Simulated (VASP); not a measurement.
# LaN (F-43m) in VASP: G0W0 quasiparticle levels with LDA

Aim: the G0W0 quasiparticle levels of LaN with LDA.

All numbers are computed with VASP 6.6.1; they aren't measurements. Logs are shortened: lines on timing, memory, paths and dates and some standing lists are left out, and cuts for length are marked.

### 1 The cell of the first run

Symmetry: F-43m, No. 216, cubic system. The conventional cell has a = 5.605 Å, b = 5.605 Å, c = 5.605 Å, α = 90.00°, β = 90.00°, γ = 90.00°. Within 3.2 Å of La (site symmetry -43m) lie 4 N at 2.43 Å. N (site symmetry -43m) has 4 La at 2.43 Å within 3.2 Å.

### 2 G0W0 quasiparticle levels, LDA

File POSCAR:

```
LaN
1.0
    0.0000000000      2.8023844612      2.8023844612
    2.8023844612      0.0000000000      2.8023844612
    2.8023844612      2.8023844612      0.0000000000
La N
1 1
Direct
    0.0000000000      0.0000000000      0.0000000000
    0.2500000000      0.2500000000      0.2500000000
```

File INCAR.step1:

```
SYSTEM = LaN
PREC     = Accurate       ! precision mode
ENCUT    = 500            ! plane-wave cutoff, eV
EDIFF    = 1E-8           ! SCF threshold, eV
ISMEAR   = 0              ! smearing method
SIGMA    = 0.01           ! smearing width, eV
LREAL    = .False.        ! projectors in reciprocal space
LASPH    = .True.         ! aspherical terms in the spheres
NELM     = 60             ! most SCF steps
ALGO     = Normal         ! electronic algorithm
LWAVE    = .True.         ! write WAVECAR
LCHARG   = .False.        ! write CHGCAR
GGA      = CA             ! functional
```

File INCAR.step2:

```
SYSTEM = LaN
PREC     = Accurate       ! precision mode
ENCUT    = 500            ! plane-wave cutoff, eV
EDIFF    = 1E-8           ! SCF threshold, eV
ISMEAR   = 0              ! smearing method
SIGMA    = 0.01           ! smearing width, eV
LREAL    = .False.        ! projectors in reciprocal space
LASPH    = .True.         ! aspherical terms in the spheres
NELM     = 1              ! most SCF steps
ALGO     = Exact          ! electronic algorithm
LWAVE    = .True.         ! write WAVECAR
LCHARG   = .False.        ! write CHGCAR
GGA      = CA             ! functional
NBANDS   = 123            ! bands
LOPTICS  = .True.         ! frequency-dependent dielectric function
ISTART   = 1
```

File INCAR.step3:

```
SYSTEM = LaN
PREC     = Accurate       ! precision mode
ENCUT    = 500            ! plane-wave cutoff, eV
EDIFF    = 1E-8           ! SCF threshold, eV
ISMEAR   = 0              ! smearing method
SIGMA    = 0.01           ! smearing width, eV
LREAL    = .False.        ! projectors in reciprocal space
LASPH    = .True.         ! aspherical terms in the spheres
ALGO     = EVGW0          ! electronic algorithm
LWAVE    = .False.        ! write WAVECAR
LCHARG   = .False.        ! write CHGCAR
GGA      = CA             ! functional
NELMGW   = 1            
NBANDS   = 123            ! bands
ENCUTGW  = 60             ! cutoff of the response function
NOMEGA   = 48             ! frequency points
PRECFOCK = Fast         
ISTART   = 1            
NBANDSGW = 16
```

File KPOINTS:

```
Automatic mesh
0
Gamma
  4 4 4
  0 0 0
```

Potentials or basis: VASP PAW LDA potentials, release 64 (La_GW, N_GW).

Run with:

```console
> cat potpaw_LDA.64/La_GW/POTCAR potpaw_LDA.64/N_GW/POTCAR > POTCAR
> cp INCAR.step1 INCAR
> mpirun -np 1 vasp_std > vasp.out
> cp INCAR.step2 INCAR
> mpirun -np 1 vasp_std > vasp.out
> cp INCAR.step3 INCAR
> mpirun -np 1 vasp_std > vasp.out
```

OUTCAR:

```text
SYSTEM = LaN
   PREC = Accurate
   ENCUT = 500
   EDIFF = 1E-8
   ISMEAR = 0
   LREAL = .False.
   LASPH = .True.
   GGA = CA
   NELMGW = 1
   ENCUTGW = 60
   PRECFOCK = Fast
   ISTART = 1

 ion  position               nearest neighbor table
   1  0.000  0.000  0.000-   2 2.43   2 2.43   2 2.43   2 2.43
   2  0.250  0.250  0.250-   1 2.43   1 2.43   1 2.43   1 2.43

  LATTYP: Found a face centered cubic cell.
 ALAT       =     5.6047689224

  Lattice vectors:

 A1 = (   0.0000000000,   2.8023844612,   2.8023844612)
 A2 = (   2.8023844612,   0.0000000000,   2.8023844612)
 A3 = (   2.8023844612,   2.8023844612,   0.0000000000)

Analysis of symmetry for initial positions (statically):
=====================================================================
 Subroutine PRICEL returns:
 Original cell was already a primitive cell.

 Routine SETGRP: Setting up the symmetry group for a
 face centered cubic supercell.

 Subroutine GETGRP returns: Found 24 space group operations
 (whereof 24 operations were pure point group operations)
 out of a pool of 48 trial point group operations.

The static configuration has the point symmetry T_d .

Analysis of symmetry for dynamics (positions and initial velocities):
=====================================================================
 Subroutine PRICEL returns:
 Original cell was already a primitive cell.

 Routine SETGRP: Setting up the symmetry group for a
 face centered cubic supercell.

 Subroutine GETGRP returns: Found 24 space group operations
 (whereof 24 operations were pure point group operations)
 out of a pool of 48 trial point group operations.

The dynamic configuration has the point symmetry T_d .

 Subroutine INISYM returns: Found 24 space group operations
 (whereof 24 operations are pure point group operations),
 and found     1 'primitive' translations

----------------------------------------------------------------------------------------

                                     Primitive cell

  volume of cell :      44.0163

  direct lattice vectors                    reciprocal lattice vectors
     0.000000000  2.802384461  2.802384461    -0.178419488  0.178419488  0.178419488
     2.802384461  0.000000000  2.802384461     0.178419488 -0.178419488  0.178419488
     2.802384461  2.802384461  0.000000000     0.178419488  0.178419488 -0.178419488

  length of vectors
     3.963170112  3.963170112  3.963170112     0.309031618  0.309031618  0.309031618

  position of ions in fractional coordinates (direct lattice)
     0.000000000  0.000000000  0.000000000
     0.250000000  0.250000000  0.250000000

  ion indices of the primitive-cell ions
   primitive index   ion index
                 1           1
                 2           2

----------------------------------------------------------------------------------------

 KPOINTS: Automatic mesh

Automatic generation of k-mesh.
 Grid dimensions read from file:
 generate k-points for:    4    4    4

 Generating k-lattice:

  Cartesian coordinates                     Fractional coordinates (reciprocal lattice)
    -0.044604872  0.044604872  0.044604872     0.250000000  0.000000000  0.000000000
     0.044604872 -0.044604872  0.044604872     0.000000000  0.250000000  0.000000000
     0.044604872  0.044604872 -0.044604872     0.000000000  0.000000000  0.250000000

  Length of vectors
     0.077257904  0.077257904  0.077257904

  Shift w.r.t. Gamma in fractional coordinates (k-lattice)
     0.000000000  0.000000000  0.000000000

 Subroutine IBZKPT returns following result:
 ===========================================

 Found      8 irreducible k-points:

 Following reciprocal coordinates:
            Coordinates               Weight
  0.000000  0.000000  0.000000      1.000000
  0.250000  0.000000  0.000000      8.000000
  0.500000  0.000000  0.000000      4.000000
  0.250000  0.250000  0.000000      6.000000
  0.500000  0.250000  0.000000     24.000000
 -0.250000  0.250000  0.000000     12.000000
  0.500000  0.500000  0.000000      3.000000
 -0.250000  0.500000  0.250000      6.000000
   k-points           NKPTS =      8   k-points in BZ     NKDIM =     64   number of bands    NBANDS=    123
   number of dos      NEDOS =    301   number of ions     NIONS =      2
   total plane-waves  NPLWV =  27000
   dimension x,y,z NGX =    30 NGY =   30 NGZ =   30
   dimension x,y,z NGXF=    60 NGYF=   60 NGZF=   60
   ions per type =               1   1
   NGX,Y,Z   is equivalent  to a cutoff of  12.58, 12.58, 12.58 a.u.
   NGXF,Y,Z  is equivalent  to a cutoff of  25.17, 25.17, 25.17 a.u.
 SYSTEM =  LaN
   PREC   = accura    normal or accurate (medium, high low for compatibility)
   ISTART =      1    job   : 0-new  1-cont  2-samecut
   ICHARG =      0    charge: 1-file 2-atom 10-const
   ISPIN  =      1    spin polarized calculation?
   LNONCOLLINEAR =      F non collinear calculations
   LSORBIT =      F    spin-orbit coupling
   LASPH  =      T    aspherical Exc in radial PAW
   ENCUT  =  500.0 eV  36.75 Ry    6.06 a.u.   7.23  7.23  7.23*2*pi/ulx,y,z
   NELM   =     60;   NELMIN=  2; NELMDL=  0     # of ELM steps
   EDIFF  = 0.1E-07   stopping-criterion for ELM
   LREAL  =      F    real-space projection
   EDIFFG = 0.1E-06   stopping-criterion for IOM
   NSW    =      0    number of steps for IOM
   IBRION =     -1    ionic relax: 0-MD 1-quasi-New 2-CG
   NFREE  =      0    steps in history (QN), initial steepest desc. (CG)
   ISIF   =      0    stress and relaxation
   ISYM   =      3    0-nonsym 1-usesym 2-fastsym
   POTIM  = 0.5000    time-step for ionic-motion
   TEBEG  =    0.0;   TEEND  =   0.0 temperature during run
   PSTRESS=    0.0 pullay stress
   NELECT =      16.0000    total number of electrons
   NUPDOWN=      -1.0000    fix difference up-down
   EMIN   =  10.00;   EMAX   =-10.00  energy-range for DOS
   EFERMI =   0.00;   METHOD = LEGACY
   ISMEAR =     0;   SIGMA  =   0.01  broadening in eV -4-tet -1-fermi 0-gaus
   EFERMI_NEDOS =   21; number of points for ismear=-14 and -15
   IALGO  =     38    algorithm
   IMIX   =      4    mixing-type and parameters
     AMIX     =   0.40;   BMIX     =  1.00
     AMIX_MAG =   1.60;   BMIX_MAG =  1.00
  volume/ion in A,a.u.               =      22.01       148.52
  Fermi-wavevector in a.u.,A,eV,Ry     =   1.168361  2.207882 18.572875  1.365068
  Thomas-Fermi vector in A             =   2.304849
   LORBIT       =      0    0 simple, 1 ext, 2 COOP (PROOUT), +10 PAW based schemes
   GGA     = CA    functional components
   LHFCALC =     T    Hartree Fock is set to
   PRECFOCK=fast      Normal, Fast or Accurate (Low or Medium for compatibility)
   ENCUT4O =  -1.0   cutoff for four orbital integrals eV
   NKREDX  =     1    reduce k-point grid by
   NKREDY  =     1    reduce k-point grid by
   NKREDZ  =     1    reduce k-point grid by
   AEXX    =    1.0000 exact exchange contribution
   HFSCREEN=    0.0000 screening length (either q_TF or 0.3 A-1)
   HFSCREENC=   0.0000 screening length for correlation (either q_TF or 0.3 A-1)
   ENCUTFOCK=  -1.0 apply spherical cutoff to Coloumb kernel
   IVDW    =     0    specifies the selected vdW correction
   LEPSILON=     F    determine dielectric tensor
   LRPA    =     F    only Hartree local field effects (RPA)
   LRPAFORCE           =     F    calculate RPA forces
   ENCUTGW             =  60.0    cutoff for response function in eV
   ENCUTGWSOFT         =  48.0    soft cutoff for Coulomb kernel in GW response function in eV
   ENCUTLF             =  -1.0    cutoff for local field effects
   NELMGW              =     1    number of iterations in solving QP/BSE equation
   NELMHF              =     1    number of iterations in the inner HF iteration
   NKREDLFX            =     1    NKREDLFY  =   1   NKREDLFZ  =   1
 non-spin polarized calculation
 Gauss-broadening in eV      SIGMA  =   0.01
  energy-cutoff  :      500.00
  volume of cell :       44.02
 maximum number of plane-waves:      1139
 NGX is ok and might be reduce to    30
  NGX = 16; NGY = 16; NGZ = 16
   NGX = 15   NGY = 15   NGZ = 15
 maximum number of plane-waves:        59
 NGX is ok and might be reduce to    10

 QP shifts <psi_nk| G(iteration)W_0 |psi_nk>: iteration 1
 for sc-GW calculations column KS-energies equals QP-energies in previous step
 and V_xc(KS)=  KS-energies - (<T + V_ion + V_H > + <T+V_H+V_ion>^1  + <V_x>^1)

 k-point   1 :       0.0000    0.0000    0.0000
  band No.  KS-energies  QP-energies   sigma(KS)   V_xc(KS)     V^pw_x(r,r')   Z            occupation Imag(sigma)

      1     -24.3309     -24.5191     -16.5936     -16.2839     -26.2485       0.6076       2.0000       1.5187
      2      -7.7104      -8.1722     -16.0410     -15.4009     -20.8739       0.7214       2.0000       0.5677
      3      -7.7104      -8.1722     -16.0410     -15.4009     -20.8739       0.7214       2.0000       0.5677
      4      -7.7104      -8.1722     -16.0410     -15.4009     -20.8739       0.7214       2.0000       0.5677
      5      -4.9586      -5.5000     -17.1095     -16.2526     -25.1154       0.6318       2.0000       0.9881
      6       4.4397       4.4798     -14.5524     -14.6097     -18.0682       0.6975       2.0000       0.2946
[... 8 lines left out ...]
     15      10.5555      14.9543     -10.0992     -16.8143      -2.2105       0.6551       0.0000      -0.3739
     16      11.3224      15.1915     -10.2391     -16.0774      -2.8879       0.6627       0.0000      -0.4160

 k-point   2 :       0.2500    0.0000    0.0000
  band No.  KS-energies  QP-energies   sigma(KS)   V_xc(KS)     V^pw_x(r,r')   Z            occupation Imag(sigma)

      1     -24.2601     -24.4421     -16.6306     -16.3309     -26.2489       0.6073       2.0000       1.4901
      2      -8.7462      -9.1787     -15.6317     -15.0119     -21.6701       0.6977       2.0000       0.8631
      3      -7.7998      -8.2689     -15.9978     -15.3500     -20.8894       0.7242       2.0000       0.6037
      4      -7.7998      -8.2689     -15.9978     -15.3500     -20.8894       0.7242       2.0000       0.6037
      5      -4.1849      -4.7601     -17.3372     -16.4676     -24.3379       0.6615       2.0000       0.8233
      6       4.6389       4.6325     -13.7034     -13.6944     -16.6824       0.7109       2.0000       0.2529
[... 8 lines left out ...]
     15      10.5629      14.9622     -10.1016     -16.8230      -2.2109       0.6545       0.0000      -0.3739
     16      11.3623      13.4764     -10.5446     -13.5293      -4.6324       0.7083       0.0000      -0.3135

 k-point   3 :       0.5000    0.0000    0.0000
  band No.  KS-energies  QP-energies   sigma(KS)   V_xc(KS)     V^pw_x(r,r')   Z            occupation Imag(sigma)

      1     -24.1874     -24.3643     -16.6709     -16.3805     -26.2496       0.6089       2.0000       1.4575
      2      -9.4663      -9.8572     -15.3417     -14.7603     -21.9351       0.6723       2.0000       1.0045
      3      -7.8858      -8.3610     -15.9590     -15.3032     -20.9046       0.7247       2.0000       0.6375
      4      -7.8858      -8.3610     -15.9590     -15.3032     -20.9046       0.7247       2.0000       0.6375
      5      -3.8234      -4.4194     -17.2610     -16.3726     -23.9531       0.6710       2.0000       0.8089
      6       5.0210       5.0845     -14.6155     -14.7054     -17.8157       0.7075       2.0000       0.2451
[... 74 lines left out ...]
      1     -24.1400     -24.3150     -16.6985     -16.4120     -26.2504       0.6109       2.0000       1.4360
      2      -9.5661      -9.9064     -15.3758     -14.8622     -22.2045       0.6627       2.0000       0.9942
      3      -8.1638      -8.6550     -15.7890     -15.1130     -20.8928       0.7268       2.0000       0.7281
      4      -8.1638      -8.6550     -15.7890     -15.1130     -20.8928       0.7268       2.0000       0.7281
      5      -3.4276      -4.0361     -17.3748     -16.4865     -23.6723       0.6850       2.0000       0.7410
      6       3.8315       3.7173     -12.8542     -12.6925     -16.0957       0.7060       2.0000       0.3255
[... 8 lines left out ...]
     15      10.5873      14.7230     -10.3277     -16.6179      -2.6710       0.6575       0.0000      -0.3701
     16      10.6847      14.7953     -10.1007     -16.3196      -2.4777       0.6610       0.0000      -0.3728

 k-point   8 :      -0.2500    0.5000    0.2500
  band No.  KS-energies  QP-energies   sigma(KS)   V_xc(KS)     V^pw_x(r,r')   Z            occupation Imag(sigma)

      1     -24.1397     -24.3142     -16.6975     -16.4125     -26.2502       0.6121       2.0000       1.4367
      2      -9.4035      -9.7456     -15.5387     -15.0246     -22.4110       0.6656       2.0000       1.0033
      3      -8.4315      -8.9365     -15.5515     -14.8522     -20.7226       0.7220       2.0000       0.7540
      4      -8.1869      -8.6843     -15.7595     -15.0753     -20.8864       0.7269       2.0000       0.7467
      5      -3.2325      -3.8335     -17.6198     -16.7468     -23.7840       0.6885       2.0000       0.7003
      6       5.0626       4.9687     -13.5296     -13.3998     -16.3443       0.7227       2.0000       0.2190
[... 8 lines left out ...]
     15      10.6884      14.7495     -10.4573     -16.6261      -2.9909       0.6583       0.0000      -0.3658
     16      10.8408      13.9780     -10.6950     -15.3229      -3.9807       0.6779       0.0000      -0.3479
```

It took 3.5 min on 1 thread of Intel Xeon 8259CL, shared host; peak memory 0.39 GiB.

What came out:

```yaml
Band_gap_on_the_k_mesh_mean-field_level: 1.02 eV, indirect (least direct gap 2.15 eV)
Quasiparticle_gap: 1.65 eV
Least_direct_quasiparticle_gap: 2.63 eV
```

Caveat: the k points lie up to 0.49 Å⁻¹ apart; screening cutoff and mesh are small and nothing is extrapolated, so the quasiparticle values aren't converged; spin-orbit coupling is left out, which moves the levels of the heavy elements. A k mesh can miss the band edges.

A closer look at the VASP input:

The output of the VASP run above holds a warning:

```
Automatic setting of frequency mesh for GW failed. Frequency mesh
properly not suitable for determining QP energies. Consider
increasing number of kpoints.
```

The frequency grid, with NOMEGA = 48 and OMEGAMAX left to VASP, is too coarse for a Kohn–Sham gap of 1.02 eV. The warning speaks of k-points, but it appears when OMEGAMAX/NOMEGA is more than about half the Kohn–Sham gap, and a denser frequency grid ends it on the same k mesh.

The run was repeated with these lines in the INCAR, and nothing else changed:

```
NOMEGA = 96
OMEGAMAX = 30
```

The warning no longer appears. A third run, with NOMEGA = 192, tests whether that is enough.

|  | first run | second run | third run |
| --- | --- | --- | --- |
| quasiparticle gap (eV) | 1.65 | 1.61 | 1.59 |
| least direct quasiparticle gap (eV) | 2.63 | 2.59 | 2.57 |

The gap is not yet settled: the two finer grids differ by 0.02 eV. VASP's default broadening (CSHIFT) shrinks with the grid's spacing, so finer grids also sharpen the poles, and the three values, 1.59 to 1.65 eV, show the uncertainty from this source. The k mesh, the bands and the response cutoff are unchanged, so this says nothing about their convergence.

All runs used VASP 6.6.1, the later ones in a build with local bug fixes that don't change this comparison. The second took 115 s on one core of an Intel Xeon Platinum 8375C, on a shared host.
